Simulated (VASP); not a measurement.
# Si2Ge3 (P6/mmm) in VASP: relaxation of cell and atoms with PBE

Aim: the relaxation of cell and atoms of Si2Ge3 with PBE.

Program: VASP 6.6.1. These are calculated values, not measurements. Logs are shortened: lines on timing, memory, paths and dates and some standing lists are left out, and cuts for length are marked.

## 1. The cell of the first run

It takes space group P6/mmm (No. 191, hexagonal). The conventional cell has a = 2.756 Å, b = 2.756 Å, c = 13.643 Å, α = 90.00°, β = 90.00°, γ = 120.00°. Si (site symmetry 6mm) has 7 Si at 2.61 to 2.76 Å and 1 Ge at 2.70 Å within 3.4 Å. Within 3.6 Å of Ge (site symmetry 6mm) lie 1 Si at 2.70 Å and 7 Ge at 2.76 to 2.82 Å. Ge (site symmetry 6/mmm) has 8 Ge at 2.76 to 2.82 Å within 3.6 Å.

## 2. Relaxation of cell and atoms, PBE

File INCAR:

```
SYSTEM = Si2Ge3
ALGO     = Normal         ! electronic algorithm
EDIFF    = 1E-7           ! SCF threshold, eV
EDIFFG   = -0.01          ! ionic threshold
ENCUT    = 600            ! plane-wave cutoff, eV
GGA      = PE             ! functional
IBRION   = 2              ! ionic algorithm
ISIF     = 3              ! what is computed and relaxed
ISMEAR   = 0              ! smearing method
LASPH    = .True.         ! aspherical terms in the spheres
LCHARG   = .False.        ! write CHGCAR
LREAL    = .False.        ! projectors in reciprocal space
LWAVE    = .False.        ! write WAVECAR
NELM     = 80             ! most SCF steps
NSW      = 100            ! ionic steps
PREC     = Accurate       ! precision mode
SIGMA    = 0.1            ! smearing width, eV
```

File KPOINTS:

```
k-points
0
Gamma
  18 18 4
  0 0 0
```

File POSCAR:

```
Si2Ge3
1.0
    2.7562108281      0.0000000000      0.0000000000
   -1.3781054140      2.3869485953      0.0000000000
    0.0000000000      0.0000000000     13.6432834081
Si Ge
2 3
Direct
    0.0000000000      0.0000000000      0.5956318866
    0.0000000000      0.0000000000      0.4043681134
    0.0000000000      0.0000000000      0.7936000112
    0.0000000000      0.0000000000      0.0000000000
    0.0000000000      0.0000000000      0.2063999888
```

Potentials or basis: VASP PAW PBE potentials, release 64 (Si, Ge_d).

Command:

```console
> cat potpaw_PBE.64/Si/POTCAR potpaw_PBE.64/Ge_d/POTCAR > POTCAR
> mpirun -np 1 vasp_std > vasp.out
```

OUTCAR:

```text
SYSTEM = Si2Ge3
   EDIFF = 1E-7
   EDIFFG = -0.01
   ENCUT = 600
   GGA = PE
   IBRION = 2
   ISIF = 3
   ISMEAR = 0
   LASPH = .True.
   LREAL = .False.
   NELM = 80
   NSW = 100
   PREC = Accurate

 ion  position               nearest neighbor table
   1  0.000  0.000  0.596-   2 2.61   3 2.70
   2  0.000  0.000  0.404-   1 2.61   5 2.70
   3  0.000  0.000  0.794-   1 2.70   4 2.82
   4  0.000  0.000  0.000-   3 2.82   5 2.82
   5  0.000  0.000  0.206-   2 2.70   4 2.82

  LATTYP: Found a hexagonal cell.
 ALAT       =     2.7562108281
 C/A-ratio  =     4.9500144434

  Lattice vectors:

 A1 = (   2.7562108281,   0.0000000000,   0.0000000000)
 A2 = (  -1.3781054140,   2.3869485953,   0.0000000000)
 A3 = (   0.0000000000,   0.0000000000,  13.6432834081)

Analysis of symmetry for initial positions (statically):
=====================================================================
 Subroutine PRICEL returns:
 Original cell was already a primitive cell.

 Routine SETGRP: Setting up the symmetry group for a
 hexagonal supercell.

 Subroutine GETGRP returns: Found 24 space group operations
 (whereof 24 operations were pure point group operations)
 out of a pool of 24 trial point group operations.

The static configuration has the point symmetry D_6h.

Analysis of symmetry for dynamics (positions and initial velocities):
=====================================================================
 Subroutine PRICEL returns:
 Original cell was already a primitive cell.

 Routine SETGRP: Setting up the symmetry group for a
 hexagonal supercell.

 Subroutine GETGRP returns: Found 24 space group operations
 (whereof 24 operations were pure point group operations)
 out of a pool of 24 trial point group operations.

The dynamic configuration has the point symmetry D_6h.

 Subroutine INISYM returns: Found 24 space group operations
 (whereof 24 operations are pure point group operations),
 and found     1 'primitive' translations

----------------------------------------------------------------------------------------

                                     Primitive cell

  volume of cell :      89.7583

  direct lattice vectors                    reciprocal lattice vectors
     2.756210828  0.000000000  0.000000000     0.362816948  0.209472462  0.000000000
    -1.378105414  2.386948595  0.000000000     0.000000000  0.418944925  0.000000000
[... 108 lines left out ...]
   IALGO  =     38    algorithm
   IMIX   =      4    mixing-type and parameters
     AMIX     =   0.40;   BMIX     =  1.00
     AMIX_MAG =   1.60;   BMIX_MAG =  1.00
  volume/ion in A,a.u.               =      17.95       121.14
  Fermi-wavevector in a.u.,A,eV,Ry     =   1.347018  2.545495 24.687189  1.814457
  Thomas-Fermi vector in A             =   2.474803
   LORBIT       =      0    0 simple, 1 ext, 2 COOP (PROOUT), +10 PAW based schemes
   GGA     = PE    functional components
   LHFCALC =     F    Hartree Fock is set to
   AEXX    =    0.0000 exact exchange contribution
   IVDW    =     0    specifies the selected vdW correction
   LEPSILON=     F    determine dielectric tensor
   LRPA    =     F    only Hartree local field effects (RPA)
 conjugate gradient relaxation of ions
 non-spin polarized calculation
 Gauss-broadening in eV      SIGMA  =   0.10
  energy-cutoff  :      600.00
  volume of cell :       89.76
 maximum number of plane-waves:      3078
 NGX is ok and might be reduce to    24
   NGX = 11   NGY = 11   NGZ = 55

--------------------------------------- Ionic step        1  -------------------------------------------

 number of electron      49.9999996 magnetization

 Free energy of the ion-electron system (eV)
  ---------------------------------------------------
  ext. energy  EPLUGINS =         0.00000000
  ---------------------------------------------------
  free energy    TOTEN  =       -22.68944056 eV

  energy without entropy =      -22.67751717  energy(sigma->0) =      -22.68347886

------------------------ aborting loop because EDIFF is reached ----------------------------------------

  FORCE on cell =-STRESS in cart. coord.  units (eV):
  Direction    XX          YY          ZZ          XY          YZ          ZX
  --------------------------------------------------------------------------------------
  -------------------------------------------------------------------------------------
  Total        1.5584376      1.5584376     -4.6285985      0.0000000      0.0000000     -0.0000000
  in kB       27.8179797     27.8179797    -82.6200952      0.0000000      0.0000000     -0.0000000
  external PRESSURE =      -8.9947119 kB  Pullay stress =       0.0000000 kB
[... 98 lines left out ...]
  FREE ENERGIE OF THE ION-ELECTRON SYSTEM (eV)
  ---------------------------------------------------
  free  energy   TOTEN  =       -22.8346840722 eV

  energy  without entropy=      -22.8261774899  energy(sigma->0) =      -22.83043078

[... ionic steps 4 to 8 ...]

--------------------------------------- Ionic step        9  -------------------------------------------

 number of electron      49.9999989 magnetization

------------------------ aborting loop because EDIFF is reached ----------------------------------------
[... 73 lines left out ...]
--------------------------------------- Ionic step       11  -------------------------------------------

 number of electron      49.9999989 magnetization

 Free energy of the ion-electron system (eV)
  ---------------------------------------------------
  ext. energy  EPLUGINS =         0.00000000
  ---------------------------------------------------
  free energy    TOTEN  =       -22.83916844 eV

  energy without entropy =      -22.83017671  energy(sigma->0) =      -22.83467257

 E-fermi :   7.3854     XC(G=0): -11.0661

 val. band max:        7.3581019474   @ k =   0.3333   0.2222   0.2500
 cond. band min:       7.3908127712   @ k =   0.2222   0.1111   0.5000
 fundamental gap:      0.0327108237
 Fermi energy:         7.3854223564

 k-point     1 :       0.0000    0.0000    0.0000
  band No.  band energies     occupation
      1     -17.3808      2.00000
      2     -17.3280      2.00000
      3     -17.3280      2.00000
      4     -17.3006      2.00000
      5     -17.3006      2.00000
      6     -17.3003      2.00000
[... 781 lines left out ...]
     29      10.0171      0.00000
     30      10.0772      0.00000

 [... further k-points ...]
[... 5 lines left out ...]
  --------------------------------------------------------------------------------------
  -------------------------------------------------------------------------------------
  Total        0.0253565      0.0253565     -0.0073121      0.0000000      0.0000000      0.0000000
  in kB        0.4598194      0.4598194     -0.1325995      0.0000000      0.0000000      0.0000000
  external PRESSURE =       0.2623464 kB  Pullay stress =       0.0000000 kB
[... 20 lines left out ...]
  FREE ENERGIE OF THE ION-ELECTRON SYSTEM (eV)
  ---------------------------------------------------
  free  energy   TOTEN  =       -22.8391684370 eV

  energy  without entropy=      -22.8301767129  energy(sigma->0) =      -22.83467257

 reached required accuracy - stopping structural energy minimisation
```

OSZICAR:

```text
N       E                     dE             d eps       ncg     rms          rms(c)
DAV:   1     0.444511851963E+03    0.44451E+03   -0.26599E+04  7534   0.443E+03
DAV:   2     0.531501339863E+02   -0.39136E+03   -0.38156E+03  6660   0.891E+02
DAV:   3    -0.186569777746E+02   -0.71807E+02   -0.70300E+02  7598   0.210E+02
[... 112 lines left out ...]
DAV:   4    -0.228391681928E+02    0.14411E-05   -0.50217E-05  8102   0.105E-01    0.741E-03
DAV:   5    -0.228391680484E+02    0.14449E-06   -0.68258E-06  8974   0.511E-02    0.440E-03
DAV:   6    -0.228391683210E+02   -0.27266E-06   -0.19010E-06  8680   0.209E-02    0.166E-03
DAV:   7    -0.228391684770E+02   -0.15599E-06   -0.28895E-07  5808   0.806E-03    0.489E-04
DAV:   8    -0.228391684370E+02    0.39965E-07   -0.40610E-08  3594   0.437E-03
  11 F= -.22839168E+02 E0= -.22834673E+02  d E =-.304039E-04
```

CONTCAR:

```text
Si2Ge3
   1.00000000000000
     2.7989668247424992    0.0000000000008965   -0.0000000000000000
    -1.3994834123196969    2.4239763745551306    0.0000000000000000
    -0.0000000000000000    0.0000000000000000   13.0222429687033188
  Si              Ge
     2     3
Direct
     0.0000000000000000    0.0000000000000000    0.5939222416734886
     0.0000000000000000    1.0000000000000000    0.4060777583265112
     0.0000000000000000    0.0000000000000000    0.7909254573112153
     1.0000000000000000    0.0000000000000000    1.0000000000000000
     0.0000000000000000    1.0000000000000000    0.2090745426887848

  0.00000000E+00  0.00000000E+00  0.00000000E+00
  0.00000000E+00  0.00000000E+00  0.00000000E+00
  0.00000000E+00  0.00000000E+00  0.00000000E+00
  0.00000000E+00  0.00000000E+00  0.00000000E+00
  0.00000000E+00  0.00000000E+00  0.00000000E+00
```

Wall time 15 min (1 thread of Intel Xeon 6975P-C (Granite Rapids), shared host); peak memory 0.47 GiB.

Results:

```yaml
Free_energy: -22.8392 eV
Relaxed_volume: 17.67 Å³/atom
Relaxed_cell: a = 2.799 Å, b = 2.799 Å, c = 13.022 Å, α = 90.00°, β = 90.00°, γ = 120.00°
Space_group_after_relaxing_to_0.1_Å: P6/mmm (No. 191)
Energy_gained_by_relaxing: 29.9 meV/atom
Ionic_steps: 11
Pressure_after_relaxing: 0.0 GPa
Largest_force_after_relaxing: 0.007 eV/Å
```

Forces in eV/Å, atoms in the order of the input:
```
Si   0.000  0.000 -0.007
Si   0.000  0.000  0.007
Ge   0.000  0.000  0.002
Ge   0.000  0.000  0.000
Ge   0.000  0.000 -0.002
```

Step by step:
```
step  energy change (eV)  largest force (eV/Å)  pressure (GPa)  volume (Å³)
   1              0.0000                0.1743           -0.90        89.76
   2             -0.1449                0.1158           -0.09        88.35
   3             -0.1452                0.1151           -0.08        88.27
   4             -0.1452                0.1155           -0.03        88.31
   5             -0.1470                0.0972           -0.01        88.27
   6             -0.1492                0.0565            0.15        88.18
   7             -0.1497                0.0027           -0.10        88.51
   8             -0.1497                0.0139           -0.09        88.44
   9             -0.1497                0.0165           -0.05        88.43
  10             -0.1497                0.0154           -0.05        88.43
  11             -0.1497                0.0068            0.03        88.35
```

Final structure:
```cif
data_structure
_symmetry_space_group_name_H-M 'P 1'
_symmetry_Int_Tables_number 1
_cell_length_a 2.7990
_cell_length_b 2.7990
_cell_length_c 13.0222
_cell_angle_alpha 90.000
_cell_angle_beta 90.000
_cell_angle_gamma 120.000
_cell_volume 88.35
loop_
_atom_site_label
_atom_site_type_symbol
_atom_site_fract_x
_atom_site_fract_y
_atom_site_fract_z
_atom_site_occupancy
Si1 Si 0.00000 0.00000 0.59392 1
Si2 Si 0.00000 0.00000 0.40608 1
Ge1 Ge 0.00000 0.00000 0.79093 1
Ge2 Ge 0.00000 0.00000 0.00000 1
Ge3 Ge 0.00000 0.00000 0.20907 1
```

Caveat: the highest band isn't always empty, so the run may have too few bands.

Follow-up:

The output of the VASP run above holds a warning:

```
Your highest band is occupied at some k-points! Unless you are
performing a calculation for an insulator or semiconductor, without
unoccupied bands, you have included TOO FEW BANDS!! Please increase
the parameter NBANDS in file INCAR to ensure that the highest band
is unoccupied at all k-points. It is always recommended to include
a few unoccupied bands to accelerate the convergence of
molecular-dynamics runs (even for insulators or semiconductors),
since the presence of unoccupied bands improves wavefunction
prediction and helps to suppress 'band-crossings'.
```

With 30 bands the highest one wasn't always empty. A run without an empty band can't tell whether further states should be occupied, and if they should, its results are off.

The run was repeated with this line in the INCAR, all else as before:

```
NBANDS = 42
```

The warning no longer appears.

|  | first run | second run |
| --- | --- | --- |
| energy per atom, σ → 0 (eV) | -4.5669 | -4.5674 |
| relaxed volume per atom (Å³) | 17.67 | 17.68 |
| relaxed length of the first cell vector (Å) | 2.799 | 2.800 |
| relaxed length of the third cell vector (Å) | 13.022 | 13.023 |

Here the values hardly move, which could only be known by checking.

Both runs used VASP 6.6.1, the later one in a build with local bug fixes. The second took 28 min on one core of an Intel Xeon 6975P-C, on a shared host.
